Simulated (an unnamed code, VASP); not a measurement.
# Cross-check of WS2 (Tungstenite) between VASP and the unnamed code, part 2 of 2

Aim: how closely do two programs agree when they are given the same cell, functional and k mesh? The cell is taken from a series of runs on this material, whose earlier steps may have relaxed, scaled, displaced or heated it; both programs get it as it stands.

VASP 6.6.1 and the unnamed code.

So far: Set-up; the unnamed code: G0W0 gap, HSE06 form with 10 % exact exchange, screening 0.2078 1/A.

**3. VASP: G0W0 gap, HSE06 form with 10 % exact exchange, screening 0.2078 1/A**

Level of this step: G0W0 on HSE06, no spin polarisation; plane waves and PAW (W_sv_GW, S_GW) (VASP).

The same cell, functional and mesh now go to VASP, with its own data sets.

Lines of VASP's logs that name or quote its potential files are left out.

The run reads the wave functions of an earlier VASP run, which isn't shown here.

Contents of INCAR:

```
SYSTEM = WS2
PREC = Accurate
ENCUT = 340
ISMEAR = 0
SIGMA = 0.01
LREAL = .FALSE.
LHFCALC = .TRUE.
AEXX = 0.25
GGA = PE
HFSCREEN = 0.2
LASPH = .TRUE.
NBANDS = 488
PRECFOCK = Fast
ALGO = EVGW0
NELMGW = 1
ENCUTGW = 150
NOMEGA = 64
NBANDSGW = 40
LWAVE = .FALSE.
LCHARG = .FALSE.
```

Contents of POSCAR:

```
WS2
1.0
    3.1800000000      0.0000000000      0.0000000000
   -1.5900000000      2.7539607840      0.0000000000
    0.0000000000      0.0000000000     12.5000000000
W S
2 4
Direct
    0.3333333333      0.6666666667      0.2500000000
    0.6666666667      0.3333333333      0.7500000000
    0.3333333333      0.6666666667      0.6250000000
    0.6666666667      0.3333333333      0.1250000000
    0.3333333333      0.6666666667      0.8750000000
    0.6666666667      0.3333333333      0.3750000000
```

Contents of KPOINTS:

```
Automatic mesh
0
Gamma
6 6 2
0 0 0
```

PAW data sets: W_sv_GW and S_GW (PBE family, release 64).

Run with:

```sh
$ mpirun -np 8 vasp_std
```

Numbers of over 12 decimals in the logs are rounded to 6 here.

The log of the run:

```text
[banner, memory and clock lines left out]
running    8 mpi-ranks, on    1 nodes
 distrk:  each k-point on    8 cores,    1 groups
 distr:  one band on    1 cores,    8 groups

 POSCAR found type information on POSCAR W S
 POSCAR found :  2 types and       6 ions
|                                                                             |
|           W    W    AA    RRRRR   N    N  II  N    N   GGGG   !!!           |
|           W    W   A  A   R    R  NN   N  II  NN   N  G    G  !!!           |
|           W    W  A    A  R    R  N N  N  II  N N  N  G       !!!           |
|           W WW W  AAAAAA  RRRRR   N  N N  II  N  N N  G  GGG   !            |
|           WW  WW  A    A  R   R   N   NN  II  N   NN  G    G                |
|           W    W  A    A  R    R  N    N  II  N    N   GGGG   !!!           |
|                                                                             |
|     For optimal performance we recommend to set                             |
|       NCORE = 2 up to number-of-cores-per-socket                            |
|     NCORE specifies how many cores store one orbital (NPAR=cpu/NCORE).      |
|     This setting can greatly improve the performance of VASP for DFT.       |
|     The default, NCORE=1 might be grossly inefficient on modern             |
|     multi-core architectures or massively parallel machines. Do your [...]  |
|     Unfortunately you need to use the default for GW and RPA                |
|     calculations (for HF NCORE is supported but not extensively tested      |
|     yet).                                                                   |
|                                                                             |

|                                                                             |
|           W    W    AA    RRRRR   N    N  II  N    N   GGGG   !!!           |
|           W    W   A  A   R    R  NN   N  II  NN   N  G    G  !!!           |
|           W    W  A    A  R    R  N N  N  II  N N  N  G       !!!           |
|           W WW W  AAAAAA  RRRRR   N  N N  II  N  N N  G  GGG   !            |
|           WW  WW  A    A  R   R   N   NN  II  N   NN  G    G                |
|           W    W  A    A  R    R  N    N  II  N    N   GGGG   !!!           |
|                                                                             |
|     The default for ENCUTGWSOFT is different in this version of VASP.       |
|     please manually set ENCUTGWSOFT =150 in the INCAR file.                 |
|                                                                             |

 LDA part: xc-table for (Slater+PW92), standard interpolation
 found WAVECAR, reading the header
 POSCAR, INCAR and KPOINTS ok, starting setup
 FFT: planning ... GRIDC
 FFT: planning ... GRID_SOFT
 FFT: planning ... GRID
 reading WAVECAR
 the WAVECAR file was read successfully
 initial charge from wavefunction

 The Fermi energy was updated, please check that it is located mid-gap
 values below the HOMO (VB) or above the LUMO (CB) will cause erroneous energies
 E-fermi :   7.9255

 calculate exact exchange contribution
 the WAVEDER file was read successfully
|                                                                             |
|           W    W    AA    RRRRR   N    N  II  N    N   GGGG   !!!           |
|           W    W   A  A   R    R  NN   N  II  NN   N  G    G  !!!           |
|           W    W  A    A  R    R  N N  N  II  N N  N  G       !!!           |
|           W WW W  AAAAAA  RRRRR   N  N N  II  N  N N  G  GGG   !            |
|           WW  WW  A    A  R   R   N   NN  II  N   NN  G    G                |
|           W    W  A    A  R    R  N    N  II  N    N   GGGG   !!!           |
|                                                                             |
|     Automatic setting of frequency mesh for GW failed. Frequency mesh       |
|     properly not suitable for determining QP energies. Consider             |
|     increasing number of kpoints.                                           |
|                                                                             |

energies w=
    0.000    0.000    0.862    0.000    1.723    0.000    2.580    0.000
    3.431    0.000    4.275    0.000    5.110    0.000    5.937    0.000
    6.753    0.000    7.558    0.000    8.353    0.000    9.136    0.000
    9.909    0.000   10.671    0.000   11.424    0.000   12.168    0.000
   12.905    0.000   13.634    0.000   14.358    0.000   15.078    0.000
   15.794    0.000   16.509    0.000   17.224    0.000   17.941    0.000
   18.661    0.000   19.386    0.000   20.118    0.000   20.859    0.000
   21.611    0.000   22.376    0.000   23.158    0.000   23.958    0.000
   24.781    0.000   25.628    0.000   26.504    0.000   27.413    0.000
   28.360    0.000   29.349    0.000   30.387    0.000   31.480    0.000
   32.636    0.000   33.865    0.000   35.176    0.000   36.582    0.000
   38.097    0.000   39.739    0.000   41.528    0.000   43.490    0.000
   45.656    0.000   48.063    0.000   50.760    0.000   53.806    0.000
   57.281    0.000   61.284    0.000   65.952    0.000   71.467    0.000
   78.089    0.000   86.185    0.000   96.308    0.000  109.321    0.000
  126.650    0.000  150.835    0.000  186.887    0.000  246.249    0.000
 responsefunction array rank=     480
 LDA part: xc-table for (Slater+PW92), standard interpolation

 allocating   8 responsefunctions rank=   480
 shmem allocating  64 responsefunctions rank=   480
 response function shared by NCSHMEM nodes    1
 Doing            8  frequencies on each core in blocks of           64
NQ=   1    0.0000    0.0000    0.0000,
|.........|.........|.........|.........|.........|.........|.........|.........
 performed       2276000 updates of chi_q(r,r)
[... 15 lines left out ...]
 performed      17549000 updates of chi_q(r,r)
 total number of BLAS operations      28826.25 Gflops
NQ=   6    0.3333    0.1667    0.0000,
|.........|.........|.........|.........|.........|.........|.........|.........
 performed      22089000 updates of chi_q(r,r)
 total number of BLAS operations      36445.90 Gflops
NQ=   7    0.3333    0.3333    0.0000,
|.........|.........|.........|.........|.........|.........|.........|.........
 performed      24755000 updates of chi_q(r,r)
 total number of BLAS operations      41299.89 Gflops
NQ=   8    0.0000    0.0000    0.5000,
|.........|.........|.........|.........|.........|.........|.........|.........
 performed      27031000 updates of chi_q(r,r)
 total number of BLAS operations      45288.38 Gflops
NQ=   9    0.1667    0.0000    0.5000,
|.........|.........|.........|.........|.........|.........|.........|.........
 performed      31103000 updates of chi_q(r,r)
 total number of BLAS operations      51826.72 Gflops
NQ=  10    0.3333    0.0000    0.5000,
|.........|.........|.........|.........|.........|.........|.........|.........
 performed      35175000 updates of chi_q(r,r)
 total number of BLAS operations      58780.09 Gflops
NQ=  11    0.5000    0.0000    0.5000,
|.........|.........|.........|.........|.........|.........|.........|.........
 performed      38232000 updates of chi_q(r,r)
 total number of BLAS operations      63776.69 Gflops
NQ=  12    0.1667    0.1667    0.5000,
|.........|.........|.........|.........|.........|.........|.........|.........
 performed      42304000 updates of chi_q(r,r)
 total number of BLAS operations      70141.07 Gflops
NQ=  13    0.3333    0.1667    0.5000,
|.........|.........|.........|.........|.........|.........|.........|.........
 performed      46844000 updates of chi_q(r,r)
 total number of BLAS operations      77961.67 Gflops
NQ=  14    0.3333    0.3333    0.5000,
|.........|.........|.........|.........|.........|.........|.........|.........
 performed      49510000 updates of chi_q(r,r)
 total number of BLAS operations      82397.67 Gflops
 resolving degeneracies of screened two electron integrals

 calculate QP shifts <psi_nk| G(iteration)W_0 |psi_nk>: iteration 1
 entering main loop
```

Parts of OUTCAR (step 3):

```text
ion  position               nearest neighbor table
   1  0.333  0.667  0.250-   4 2.41   6 2.41   4 2.41   6 2.41   4 2.41   6 2.41
   2  0.667  0.333  0.750-   3 2.41   5 2.41   3 2.41   5 2.41   3 2.41   5 2.41
   3  0.333  0.667  0.625-   2 2.41   2 2.41   2 2.41
   4  0.667  0.333  0.125-   1 2.41   1 2.41   1 2.41
   5  0.333  0.667  0.875-   2 2.41   2 2.41   2 2.41
   6  0.667  0.333  0.375-   1 2.41   1 2.41   1 2.41

  LATTYP: Found a hexagonal cell.
 ALAT       =     3.1800000000
 C/A-ratio  =     3.9308176101

 Subroutine GETGRP returns: Found 24 space group operations
 (whereof 12 operations were pure point group operations)

The static configuration has the point symmetry D_3d.
 The point group associated with its full space group is D_6h.

 Found     14 irreducible k-points:

   k-points           NKPTS =     14   k-points in BZ     NKDIM =     72   number of bands    NBANDS=    488

   dimension x,y,z NGX =    20 NGY =   20 NGZ =   80
   dimension x,y,z NGXF=    40 NGYF=   40 NGZF=  160

   ENCUT  =  340.0 eV  24.99 Ry    5.00 a.u.   4.78  4.78 18.79*2*pi/ulx,y,z

   NELECT =      52.0000    total number of electrons

  energy-cutoff  :      340.00
  volume of cell :      109.47
      direct lattice vectors                 reciprocal lattice vectors
     3.180000000  0.000000000  0.000000000     0.314465409  0.181556688  0.000000000
    -1.590000000  2.753960784  0.000000000     0.000000000  0.363113377  0.000000000
     0.000000000  0.000000000 12.500000000     0.000000000  0.000000000  0.080000000

 k-points in reciprocal lattice and weights: Automatic mesh
   0.00000000  0.00000000  0.00000000       0.014
   0.16666667  0.00000000  0.00000000       0.083
   0.33333333  0.00000000  0.00000000       0.083
   0.50000000  0.00000000  0.00000000       0.042
   0.16666667  0.16666667  0.00000000       0.083
   0.33333333  0.16666667  0.00000000       0.167
   0.33333333  0.33333333  0.00000000       0.028
   0.00000000  0.00000000  0.50000000       0.014
   0.16666667  0.00000000  0.50000000       0.083
[...]
0.33333333  0.16666667  0.50000000       0.167
   0.33333333  0.33333333  0.50000000       0.028

 E-fermi :   7.9255

 QP shifts <psi_nk| G(iteration)W_0 |psi_nk>: iteration 1
 for sc-GW calculations column KS-energies equals QP-energies in previous step
 and V_xc(KS)=  KS-energies - (<T + V_ion + V_H > + <T+V_H+V_ion>^1  + <V_x>^1)
 k-point   1 :       0.0000    0.0000    0.0000
  band No.  KS-energies  QP-energies   sigma(KS)   V_xc(KS)     V^pw_x(r,r')   Z            occupation Imag(sigma)
    ...
     23       4.6060       4.5687     -15.7022     -15.6545     -17.1601       0.7838       2.0000       0.1890
     24       5.2497       5.1066     -14.5470     -14.3647     -16.4172       0.7853       2.0000       0.2108
     25       5.9436       5.8816     -14.4973     -14.4186     -15.3337       0.7873       2.0000       0.1514
     26       7.1261       7.0702     -15.5115     -15.4404     -15.9616       0.7865       2.0000       0.1027
     27      10.0870      10.2385     -14.2734     -14.4657     -10.1502       0.7877       0.0000      -0.2420
     28      10.0870      10.2385     -14.2734     -14.4657     -10.1502       0.7877       0.0000      -0.2420
     29      10.0962      10.2421     -14.2053     -14.3905     -10.0737       0.7880       0.0000      -0.2426
     30      10.0962      10.2421     -14.2053     -14.3905     -10.0737       0.7880       0.0000      -0.2426
    ...

 k-point   2 :       0.1667    0.0000    0.0000
  band No.  KS-energies  QP-energies   sigma(KS)   V_xc(KS)     V^pw_x(r,r')   Z            occupation Imag(sigma)
    ...
     23       4.4772       4.3643     -14.4434     -14.2995     -16.3474       0.7842       2.0000       0.2216
     24       5.3432       5.2121     -14.5737     -14.4067     -16.4149       0.7852       2.0000       0.2046
     25       5.8237       5.7983     -14.8484     -14.8161     -15.7943       0.7853       2.0000       0.1601
     26       6.2355       6.2002     -15.1514     -15.1065     -15.9433       0.7852       2.0000       0.1392
     27       9.3126       9.3864     -13.6633     -13.7568      -9.8416       0.7897       0.0000      -0.2223
     28       9.7553       9.8708     -14.3478     -14.4954     -10.4680       0.7831       0.0000      -0.2386
     29       9.9446      10.0831     -14.1128     -14.2873      -9.8865       0.7939       0.0000      -0.2420
     30       9.9698      10.0820     -14.5463     -14.6900     -10.5526       0.7806       0.0000      -0.2534
    ...

 k-point   3 :       0.3333    0.0000    0.0000
  band No.  KS-energies  QP-energies   sigma(KS)   V_xc(KS)     V^pw_x(r,r')   Z            occupation Imag(sigma)
    ...
     23       4.4946       4.3889     -14.5912     -14.4554     -16.6794       0.7780       2.0000       0.2428
     24       4.5677       4.5198     -15.0866     -15.0254     -16.9075       0.7833       2.0000       0.2170
     25       4.9443       4.9330     -14.4002     -14.3858     -15.6405       0.7864       2.0000       0.1998
     26       5.1929       5.1917     -14.6851     -14.6835     -15.8850       0.7858       2.0000       0.1893
     27       9.4206       9.5085     -13.9820     -14.0935      -9.9811       0.7877       0.0000      -0.2391
     28       9.6228       9.7699     -15.1206     -15.3092     -10.9776       0.7796       0.0000      -0.2528
     29       9.7706       9.9145     -15.2571     -15.4420     -11.0575       0.7782       0.0000      -0.2613
     30      10.1871      10.2948     -14.7238     -14.8617     -10.4908       0.7807       0.0000      -0.2803
    ...

 k-point   4 :       0.5000    0.0000    0.0000
  band No.  KS-energies  QP-energies   sigma(KS)   V_xc(KS)     V^pw_x(r,r')   Z            occupation Imag(sigma)
    ...
     23       4.8086       4.7121     -14.6906     -14.5677     -16.5164       0.7857       2.0000       0.2088
     24       4.9804       4.8887     -14.8356     -14.7192     -16.6033       0.7876       2.0000       0.2014
     25       5.2216       5.1496     -13.9782     -13.8874     -15.2916       0.7925       2.0000       0.1851
     26       5.4027       5.3586     -14.3593     -14.3034     -15.5847       0.7899       2.0000       0.1780
     27       9.9996      10.1562     -16.0607     -16.2633     -11.5512       0.7730       0.0000      -0.2917
     28      10.0425      10.1962     -16.0841     -16.2831     -11.5517       0.7722       0.0000      -0.2952
     29      10.3797      10.4685     -15.0945     -15.2088     -10.5958       0.7769       0.0000      -0.3130
     30      10.6131      10.7116     -15.7950     -15.9226     -11.1436       0.7723       0.0000      -0.3368
    ...

[... 4 further parts left out ...]
```

This run has no spin polarisation, so a moment on W, if there is one, isn't seen. The PAW data sets were made with PBE, which is usual practice but a small mismatch for other functionals.

**4. Side by side**

Known differences besides the potentials themselves: exact exchange at q = 0 is treated differently, which shows on coarse meshes; VASP keeps PBE cores, the unnamed code makes them for the functional; fixed occupations in the unnamed code, narrow Gaussian smearing in VASP; the cutoff is 420 eV in the unnamed code and 340 eV in VASP; the unnamed code integrates over frequency by contour deformation, VASP on a grid of NOMEGA points; the unnamed code's G0W0 levels solve the quasiparticle equation, VASP's are linearised. Total energies have different zeros and are not compared.

Compared:

| quantity | unnamed code | VASP | difference |
| --- | --- | --- | --- |
| G0W0 gap on the mesh (eV) | 1.53 | 1.75 | -0.22 |
| Kohn-Sham gap under it (eV) | 1.25 | 1.60 | -0.35 |

VASP's log warns that its frequency grid doesn't suit quasiparticle energies on this mesh.

**5. Results**

```json
{
 "difference in G0W0 gap on the mesh (G0W0 gap, HSE06 form with 10 % exact exchange, screening 0.2078 1/A)": "-0.22 eV"
}
```

What this shows: The difference in G0W0 gap on the mesh is -0.22 eV (G0W0 gap, HSE06 form with 10 % exact exchange, screening 0.2078 1/A). What causes the difference of the G0W0 gap, HSE06 form with 10 % exact exchange, screening 0.2078 1/A pair stays open here. How closely two codes agree says nothing of how well the functional describes the real material.

**Correction: the share of exact exchange, and the frequency grid**

The two programs did not start from the same functional. The comparison was meant to have 10 % exact exchange, as the headings say and as the unnamed code was given, but the INCAR of VASP's run of step 3 has AEXX = 0.25. That is a valid input, so VASP had no reason to object, and the first comparison says nothing about the programs. The ground state, the empty bands and the GW step all have to be run again with the right share.

The frequency grid needs mending too. The log has this warning:

```text
 -----------------------------------------------------------------------------
|                                                                             |
|           W    W    AA    RRRRR   N    N  II  N    N   GGGG   !!!           |
|           W    W   A  A   R    R  NN   N  II  NN   N  G    G  !!!           |
|           W    W  A    A  R    R  N N  N  II  N N  N  G       !!!           |
|           W WW W  AAAAAA  RRRRR   N  N N  II  N  N N  G  GGG   !            |
|           WW  WW  A    A  R   R   N   NN  II  N   NN  G    G                |
|           W    W  A    A  R    R  N    N  II  N    N   GGGG   !!!           |
|                                                                             |
|     Automatic setting of frequency mesh for GW failed. Frequency mesh       |
|     properly not suitable for determining QP energies. Consider             |
|     increasing number of kpoints.                                           |
|                                                                             |
 -----------------------------------------------------------------------------
```

NOMEGA = 64 has to cover frequencies up to 246 eV, and near 10 eV its points are 0.76 eV apart. Its first step, 0.86 eV, is too large beside a starting gap of 1.60 eV. The warning suggests more k points, but the grid itself can be refined on the same mesh. A coarse grid also brings a wide broadening, because the default CSHIFT goes as OMEGAMAX/NOMEGA, and that shifts the quasiparticle levels.

The cure is more frequencies, with the end of the grid's dense part (OMEGAMAX) set by hand. CSHIFT is fixed as well, or the broadening would change with every grid. After a fresh ground state and empty bands, the GW step runs with these changes:

```diff
-AEXX = 0.25
+AEXX = 0.1
-HFSCREEN = 0.2
+HFSCREEN = 0.2078
-NOMEGA = 64
+NOMEGA = 384
+MAXMEM = 1400
+OMEGAMAX = 30
+CSHIFT = 0.2
```

MAXMEM only caps each rank's memory. Started by `mpirun -np 8 vasp_std`, it gives these band edges in OUTCAR:

```text
 k-point   1 :       0.0000    0.0000    0.0000
  band No.  KS-energies  QP-energies   sigma(KS)   V_xc(KS)     V^pw_x(r,r')   Z            occupation Imag(sigma)
    ...
     26       7.3557       7.1935     -15.4925     -15.2810     -15.9079       0.7668       2.0000       0.0029
    ...
 k-point   5 :       0.1667    0.1667    0.0000
  band No.  KS-energies  QP-energies   sigma(KS)   V_xc(KS)     V^pw_x(r,r')   Z            occupation Imag(sigma)
    ...
     27       8.6085       8.7192     -13.5625     -13.7048      -9.8183       0.7773       0.0000      -0.0442
```

The series that tests it:

| run | NOMEGA | OMEGAMAX (eV) | CSHIFT (eV) | spacing near 10 eV (eV) | grid warning | gap (eV) |
| --- | --- | --- | --- | --- | --- | --- |
| first run | 64 | default | default | 0.76 | yes | 1.745 |
| with AEXX mended | 64 | default | default | 0.74 | yes | 1.623 |
| test | 192 | 30 | 0.4 | 0.30 | no | 1.538 |
| test | 192 | 30 | 0.2 | 0.30 | no | 1.530 |
| rerun | 384 | 30 | 0.2 | 0.15 | no | 1.526 |

Doubling the grid from 192 to 384 points moves the gap by 4 meV, and the warning is gone. Halving the broadening from 0.4 to 0.2 eV moves it by 8 meV. So the frequency integration is now good to about 0.02 eV. The first run was on 8 MPI ranks of Intel Xeon Platinum 8259CL at 2.50GHz (Skylake/Cascade Lake), shared host. The new runs used another build of VASP 6.6.1, on 8 MPI ranks of AMD EPYC (Zen 3) in a virtual machine, shared host.

The quasiparticle gap on this mesh is 1.53 eV, not 1.75 eV: the first set-up put it 0.22 eV (14 %) too high. The smallest direct gap goes from 2.47 to 2.29 eV. The reruns keep the bands, response cutoff and k mesh of the first, so they say nothing about convergence in those.

Beside the unnamed code, whose run is unchanged:

| quantity (eV) | unnamed code | VASP, first | VASP, rerun | difference, first | difference, rerun |
| --- | --- | --- | --- | --- | --- |
| G0W0 gap | 1.53 | 1.75 | 1.53 | -0.22 | 0.00 |
| starting gap | 1.25 | 1.60 | 1.25 | -0.35 | 0.00 |

The two programs' G0W0 gaps were 0.22 eV apart, and now agree to 0.01 eV. Most of the first difference came from VASP's set-up.

[Lines on the potential files, build, host, timing and source positions are cut from VASP's logs without a mark.]

[Logs are printed without paths, hosts, clocks, repeated set-up lines and the standing remarks that a program may print on its own settings, such as how far it seeks lower states.]

[Hosts, paths, dates, database ids (printed as entryN), source tags and the programs' standing remarks are cut or masked in the printed files.]

[VASP runs that did not converge can be left out without a line of their own.]
